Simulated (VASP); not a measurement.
# Ga3Sb (P1) in VASP: relaxation of cell and atoms with PBE

Aim: the relaxation of cell and atoms of Ga3Sb with PBE.

All numbers are computed with VASP 6.6.1; they aren't measurements. Logs are shortened: lines on timing, memory, paths and dates and some standing lists are left out, and cuts for length are marked.

## 1. The crystal as given

The typed cell holds 8 atoms: a = 4.225 Å, b = 8.606 Å, c = 4.704 Å, α = 90.21°, β = 87.97°, γ = 88.62°.

The cell was built by a generator and needn't be a form met in nature.

## 2. Relaxation of cell and atoms, PBE

INCAR reads:

```
ALGO = Fast ; EDIFF = 1E-5
EDIFFG = -0.03 ; ENCUT = 520
GGA = PE ; IBRION = 2
ISIF = 3 ; ISMEAR = 0
ISYM = 0 ; KPAR = 4
LASPH = True ; LCHARG = False
LREAL = Auto ; LWAVE = False
NELM = 80 ; NSW = 110
PREC = Normal ; SIGMA = 0.15
```

KPOINTS reads:

```
k-points
0
Gamma
  5 3 5
```

POSCAR reads:

```
Ga3Sb
1.0
    4.2241529400      0.0513528200      0.0744865600
    0.1027056500      8.6056251200     -0.0165780600
    0.0838733900     -0.0093336200      4.7031661000
Ga Sb
6 2
Direct
    0.9935324100      0.2610449600      0.5185903900
    0.0155399500      0.7731349200      0.4745919300
    0.6035481900      0.0034072100      0.5291949400
    0.4460689400      0.5277508700      0.5093285400
    0.9847868100      0.0236605100      0.0526705800
    0.9771090400      0.4958294200      0.0357286700
    0.5498082500      0.2194067900      0.9937899600
    0.4969281100      0.7271313900      0.9488839600
```

Potentials or basis: VASP PAW PBE potentials, release 64 (Ga_d, Sb).

The run is started by

```
$ cat potpaw_PBE.64/Ga_d/POTCAR potpaw_PBE.64/Sb/POTCAR > POTCAR
$ mpirun -np 4 vasp_std > vasp.out
```

OUTCAR:

```text
EDIFF = 1E-5
   EDIFFG = -0.03
   ENCUT = 520
   GGA = PE
   IBRION = 2
   ISIF = 3
   ISMEAR = 0
   ISYM = 0
   LASPH = True
   LREAL = Auto
   NELM = 80
   NSW = 110
   PREC = Normal

 ion  position               nearest neighbor table
   1  0.994  0.261  0.519-   3 2.79   7 2.90   7 3.18   7 3.31
   2  0.016  0.773  0.475-   3 2.61   4 2.76   8 3.09   8 3.10   8 3.16
   3  0.604  0.003  0.529-   2 2.61   5 2.72   1 2.79   7 2.86   8 3.13   7 3.15
   4  0.446  0.528  0.509-   8 2.70   2 2.76   8 3.15
   5  0.985  0.024  0.053-   7 2.49   3 2.72   7 2.96   8 3.33
   6  0.977  0.496  0.036-   8 2.85   8 3.02   7 3.03   7 3.35
   7  0.550  0.219  0.994-   5 2.49   3 2.86   1 2.90   5 2.96   6 3.03   3 3.15   1 3.18   1 3.31
                             6 3.35
   8  0.497  0.727  0.949-   4 2.70   6 2.85   6 3.02   2 3.09   2 3.10   3 3.13   4 3.15   2 3.16
                             5 3.33

IMPORTANT INFORMATION: All symmetrisations will be switched off!
NOSYMM: (Re-)initialisation of all symmetry stuff for point group C_1.

----------------------------------------------------------------------------------------

                                     Primitive cell

  volume of cell :     170.8877

  direct lattice vectors                    reciprocal lattice vectors
     4.224152940  0.051352820  0.074486560     0.236842893 -0.002834799 -0.004229337
     0.102705650  8.605625120 -0.016578060    -0.001417399  0.116220472  0.000255921
     0.083873390 -0.009333620  4.703166100    -0.003756004  0.000454559  0.212690611

  length of vectors
     4.225121705  8.606253946  4.703923174     0.236897614  0.116229397  0.212724259

  position of ions in fractional coordinates (direct lattice)
     0.993532410  0.261044960  0.518590390
     0.015539950  0.773134920  0.474591930
     0.603548190  0.003407210  0.529194940
     0.446068940  0.527750870  0.509328540
     0.984786810  0.023660510  0.052670580
     0.977109040  0.495829420  0.035728670
     0.549808250  0.219406790  0.993789960
     0.496928110  0.727131390  0.948883960

  ion indices of the primitive-cell ions
   primitive index   ion index
                 1           1
                 2           2
                 3           3
                 4           4
                 5           5
                 6           6
                 7           7
                 8           8

----------------------------------------------------------------------------------------

 KPOINTS: k-points

Automatic generation of k-mesh.
 Grid dimensions read from file:
 generate k-points for:    5    3    5

 Generating k-lattice:

  Cartesian coordinates                     Fractional coordinates (reciprocal lattice)
     0.047368579 -0.000566960 -0.000845867     0.200000000 -0.000000000 -0.000000000
    -0.000472466  0.038740157  0.000085307    -0.000000000  0.333333333  0.000000000
    -0.000751201  0.000090912  0.042538122     0.000000000  0.000000000  0.200000000

  Length of vectors
     0.047379523  0.038743132  0.042544852

  Shift w.r.t. Gamma in fractional coordinates (k-lattice)
     0.000000000  0.000000000  0.000000000

 Subroutine IBZKPT returns following result:
 ===========================================

 Found     38 irreducible k-points:

 Following reciprocal coordinates:
            Coordinates               Weight
  0.000000  0.000000  0.000000      1.000000
  0.200000 -0.000000 -0.000000      2.000000
  0.400000  0.000000 -0.000000      2.000000
  0.000000  0.333333  0.000000      2.000000
  0.200000  0.333333 -0.000000      2.000000
  0.400000  0.333333 -0.000000      2.000000
[... 16 lines left out ...]
 -0.200000 -0.333333  0.200000      2.000000
 -0.000000  0.000000  0.400000      2.000000
 [... further k-points ...]
   k-points           NKPTS =     38   k-points in BZ     NKDIM =     38   number of bands    NBANDS=     52
   number of dos      NEDOS =    301   number of ions     NIONS =      8
   total plane-waves  NPLWV =  32256
   dimension x,y,z NGX =    24 NGY =   48 NGZ =   28
   dimension x,y,z NGXF=    48 NGYF=   96 NGZF=   56
   ions per type =               6   2
   NGX,Y,Z   is equivalent  to a cutoff of   9.44,  9.27,  9.90 a.u.
   NGXF,Y,Z  is equivalent  to a cutoff of  18.89, 18.54, 19.79 a.u.
 SYSTEM =  unknown system
   PREC   = normal    normal or accurate (medium, high low for compatibility)
   ISTART =      0    job   : 0-new  1-cont  2-samecut
   ICHARG =      2    charge: 1-file 2-atom 10-const
   ISPIN  =      1    spin polarized calculation?
   LNONCOLLINEAR =      F non collinear calculations
   LSORBIT =      F    spin-orbit coupling
   LASPH  =      T    aspherical Exc in radial PAW
   ENCUT  =  520.0 eV  38.22 Ry    6.18 a.u.   7.86 16.00  8.75*2*pi/ulx,y,z
   NELM   =     80;   NELMIN=  2; NELMDL= -5     # of ELM steps
   EDIFF  = 0.1E-04   stopping-criterion for ELM
   LREAL  =      T    real-space projection
   EDIFFG = -.3E-01   stopping-criterion for IOM
   NSW    =    110    number of steps for IOM
   IBRION =      2    ionic relax: 0-MD 1-quasi-New 2-CG
   NFREE  =      1    steps in history (QN), initial steepest desc. (CG)
   ISIF   =      3    stress and relaxation
   ISYM   =      0    0-nonsym 1-usesym 2-fastsym
   POTIM  = 0.5000    time-step for ionic-motion
   TEBEG  =    0.0;   TEEND  =   0.0 temperature during run
   PSTRESS=    0.0 pullay stress
   NELECT =      88.0000    total number of electrons
   NUPDOWN=      -1.0000    fix difference up-down
   EMIN   =  10.00;   EMAX   =-10.00  energy-range for DOS
   EFERMI =   0.00;   METHOD = LEGACY
   ISMEAR =     0;   SIGMA  =   0.15  broadening in eV -4-tet -1-fermi 0-gaus
   EFERMI_NEDOS =   21; number of points for ismear=-14 and -15
   IALGO  =     68    algorithm
   IMIX   =      4    mixing-type and parameters
     AMIX     =   0.40;   BMIX     =  1.00
     AMIX_MAG =   1.60;   BMIX_MAG =  1.00
  volume/ion in A,a.u.               =      21.36       144.15
  Fermi-wavevector in a.u.,A,eV,Ry     =   1.312196  2.479691 23.427316  1.721859
  Thomas-Fermi vector in A             =   2.442605
   LORBIT       =      0    0 simple, 1 ext, 2 COOP (PROOUT), +10 PAW based schemes
   GGA     = PE    functional components
   LHFCALC =     F    Hartree Fock is set to
   AEXX    =    0.0000 exact exchange contribution
   IVDW    =     0    specifies the selected vdW correction
   LEPSILON=     F    determine dielectric tensor
   LRPA    =     F    only Hartree local field effects (RPA)
 conjugate gradient relaxation of ions
 non-spin polarized calculation
 RMM-DIIS sequential band-by-band and
 Gauss-broadening in eV      SIGMA  =   0.15
  energy-cutoff  :      520.00
  volume of cell :      170.89
 maximum number of plane-waves:      4624
   NGX = 15   NGY = 31   NGZ = 17

--------------------------------------- Ionic step        1  -------------------------------------------

 number of electron      87.9999999 magnetization

 Free energy of the ion-electron system (eV)
  ---------------------------------------------------
  entropy T*S    EENTRO =        -0.02579469
  ext. energy  EPLUGINS =         0.00000000
  ---------------------------------------------------
  free energy    TOTEN  =       -24.42246652 eV

  energy without entropy =      -24.39667183  energy(sigma->0) =      -24.40956918

------------------------ aborting loop because EDIFF is reached ----------------------------------------

  FORCE on cell =-STRESS in cart. coord.  units (eV):
  Direction    XX          YY          ZZ          XY          YZ          ZX
  --------------------------------------------------------------------------------------
  -------------------------------------------------------------------------------------
  Total        4.4973716      5.3150716      5.0861062     -3.4876365      0.5487022     -0.1265281
  in kB       42.1656343     49.8320763     47.6853845    -32.6987440      5.1444218     -1.1862789
  external PRESSURE =      46.5610317 kB  Pullay stress =       0.0000000 kB
[... 107 lines left out ...]
  FREE ENERGIE OF THE ION-ELECTRON SYSTEM (eV)
  ---------------------------------------------------
  free  energy   TOTEN  =       -25.0238149041 eV

  energy  without entropy=      -24.9966929677  energy(sigma->0) =      -25.01025394

[... ionic steps 4 to 43 ...]

--------------------------------------- Ionic step       44  -------------------------------------------

 number of electron      88.0000058 magnetization

------------------------ aborting loop because EDIFF is reached ----------------------------------------

  FORCE on cell =-STRESS in cart. coord.  units (eV):
  Direction    XX          YY          ZZ          XY          YZ          ZX
  --------------------------------------------------------------------------------------
  -------------------------------------------------------------------------------------
  Total       -0.0225378     -0.0261298      0.0019407     -0.0274097      0.0334596      0.0698387
  in kB       -0.2043463     -0.2369147      0.0175962     -0.2485196      0.3033729      0.6332158
  external PRESSURE =      -0.1412216 kB  Pullay stress =       0.0000000 kB
[... 69 lines left out ...]
  energy  without entropy=      -25.2266049777  energy(sigma->0) =      -25.24254580

--------------------------------------- Ionic step       46  -------------------------------------------

 number of electron      88.0000062 magnetization

 Free energy of the ion-electron system (eV)
  ---------------------------------------------------
  entropy T*S    EENTRO =        -0.03214337
  ext. energy  EPLUGINS =         0.00000000
  ---------------------------------------------------
  free energy    TOTEN  =       -25.25880985 eV

  energy without entropy =      -25.22666648  energy(sigma->0) =      -25.24273817

 E-fermi :   5.9638     XC(G=0): -10.4758

 val. band max:        5.9350178319   @ k =   0.4000   0.0000  -0.0000
 cond. band min:       5.9797841200   @ k =  -0.0000   0.3333   0.4000
 fundamental gap:      0.0447662880
 Fermi energy:         5.9637781058

 k-point     1 :       0.0000    0.0000    0.0000
  band No.  band energies     occupation
      1      -9.0543      2.00000
      2      -9.0222      2.00000
      3      -8.9952      2.00000
      4      -8.9889      2.00000
      5      -8.9784      2.00000
      6      -8.9766      2.00000
[... 1309 lines left out ...]
     51       8.3638      0.00000
     52       8.4693      0.00000

 [... further k-points ...]
[... 5 lines left out ...]
  --------------------------------------------------------------------------------------
  -------------------------------------------------------------------------------------
  Total       -0.0468831     -0.1117476     -0.0795311      0.0558150      0.0020498      0.1012772
  in kB       -0.4251844     -1.0134425     -0.7212696      0.5061883      0.0185901      0.9184864
  external PRESSURE =      -0.7199655 kB  Pullay stress =       0.0000000 kB
[... 23 lines left out ...]
  FREE ENERGIE OF THE ION-ELECTRON SYSTEM (eV)
  ---------------------------------------------------
  free  energy   TOTEN  =       -25.2588098520 eV

  energy  without entropy=      -25.2266664795  energy(sigma->0) =      -25.24273817

 reached required accuracy - stopping structural energy minimisation
```

Wall time 19 min (4 MPI ranks of Intel Xeon Platinum 8259CL at 2.50GHz (Skylake/Cascade Lake), shared host); peak memory 0.33 GiB.

Results:

- Free energy: -25.2588 eV
- Relaxed volume: 22.08 Å³/atom
- Relaxed cell: a = 4.162 Å, b = 8.704 Å, c = 4.881 Å, α = 89.93°, β = 87.61°, γ = 90.14°
- Space group after relaxing (to 0.05 Å): P1 (No. 1)
- Energy gained by relaxing: 104.5 meV/atom
- Ionic steps: 46
- Pressure after relaxing: -0.1 GPa
- Largest force after relaxing: 0.026 eV/Å
- Band gap on the k mesh: none (metal or under the smearing width)

Forces in eV/Å, atoms in the order of the input:
```
Ga   0.003  0.009 -0.011
Ga  -0.010  0.008  0.012
Ga  -0.011  0.016  0.000
Ga   0.007  0.007  0.009
Ga   0.022  0.003 -0.014
Ga  -0.011 -0.018 -0.010
Sb   0.002 -0.015  0.009
Sb  -0.001 -0.011  0.005
```

Step by step:
| step | energy change (eV) | largest force (eV/Å) | pressure (GPa) | volume (Å³) |
| --- | --- | --- | --- | --- |
| 1 | 0.0000 | 2.4981 | 4.66 | 170.89 |
| 3 | -0.6013 | 0.4090 | -1.42 | 186.94 |
| 5 | -0.7097 | 0.2717 | 1.26 | 175.51 |
| 7 | -0.7477 | 0.2319 | 0.19 | 177.67 |
| 9 | -0.7664 | 0.1857 | -0.26 | 178.94 |
| 11 | -0.7811 | 0.1580 | 0.14 | 177.47 |
| 13 | -0.7872 | 0.1479 | 0.76 | 175.93 |
| 15 | -0.7871 | 0.1383 | 0.21 | 176.05 |
| 17 | -0.8044 | 0.1217 | 0.00 | 177.13 |
| 19 | -0.8177 | 0.0812 | -0.18 | 177.28 |
| 21 | -0.8263 | 0.0595 | 0.06 | 176.15 |
| 23 | -0.8266 | 0.0699 | 0.11 | 176.00 |
| 25 | -0.8266 | 0.0711 | -0.03 | 175.83 |
| 27 | -0.8265 | 0.0705 | 0.24 | 175.78 |
| 29 | -0.8289 | 0.0750 | -0.05 | 177.27 |
| 31 | -0.8310 | 0.0519 | -0.37 | 177.89 |
| 33 | -0.8322 | 0.0399 | -0.36 | 177.81 |
| 35 | -0.8334 | 0.0453 | -0.06 | 177.16 |
| 37 | -0.8341 | 0.0418 | -0.10 | 176.92 |
| 39 | -0.8345 | 0.0553 | -0.18 | 176.67 |
| 41 | -0.8345 | 0.0572 | 0.05 | 176.64 |
| 43 | -0.8350 | 0.0374 | -0.09 | 176.64 |
| 45 | -0.8360 | 0.0306 | -0.11 | 176.83 |
| 46 | -0.8363 | 0.0262 | -0.07 | 176.66 |

Final structure:
```
CELL_PARAMETERS angstrom
4.16110 -0.00526 0.08946
-0.00971 8.70357 0.00454
0.09908 0.00350 4.88016
ATOMIC_POSITIONS crystal
Ga 0.00928 0.26993 0.51000
Ga 0.02416 0.77082 0.49704
Ga 0.51357 0.01741 0.51392
Ga 0.50321 0.51130 0.50282
Ga 0.00064 0.99101 0.04235
Ga 0.00278 0.49321 0.04114
Sb 0.50361 0.23919 0.98968
Sb 0.51007 0.73850 0.96584
```

The «fundamental gap» in VASP's log is the distance between the sampled levels on either side of the Fermi energy, which even a metal has on a finite mesh.

Checking the settings:

The output of the VASP run above holds a warning:

```
You have a (more or less) 'small supercell' and for smaller cells
it is recommended to use the reciprocal-space projection scheme!
The real-space optimization is not efficient for small cells and it
is also less accurate ...
Therefore, set LREAL=.FALSE. in the INCAR file.
```

LREAL = Auto evaluates the projectors on a real-space grid. That approximation is meant to save time in large cells, and LREAL = .FALSE. avoids its error.

The run was repeated with this line in the INCAR, all else as before:

```
LREAL = .FALSE.
```

The warning no longer appears.

|  | first run | second run |
| --- | --- | --- |
| energy per atom, σ → 0 (eV) | -3.1553 | -3.1551 |
| relaxed volume per atom (Å³) | 22.08 | 22.03 |
| relaxed length of the first cell vector (Å) | 4.162 | 4.183 |
| relaxed length of the second cell vector (Å) | 8.704 | 8.707 |
| relaxed length of the third cell vector (Å) | 4.881 | 4.842 |

The relaxed cell differs a little between the runs, which may also reflect where each relaxation stopped.

Both runs used VASP 6.6.1, the later one in a build with local bug fixes that don't change this comparison. The second took 37 min on one core of an Intel Xeon 6975P-C, on a shared host.
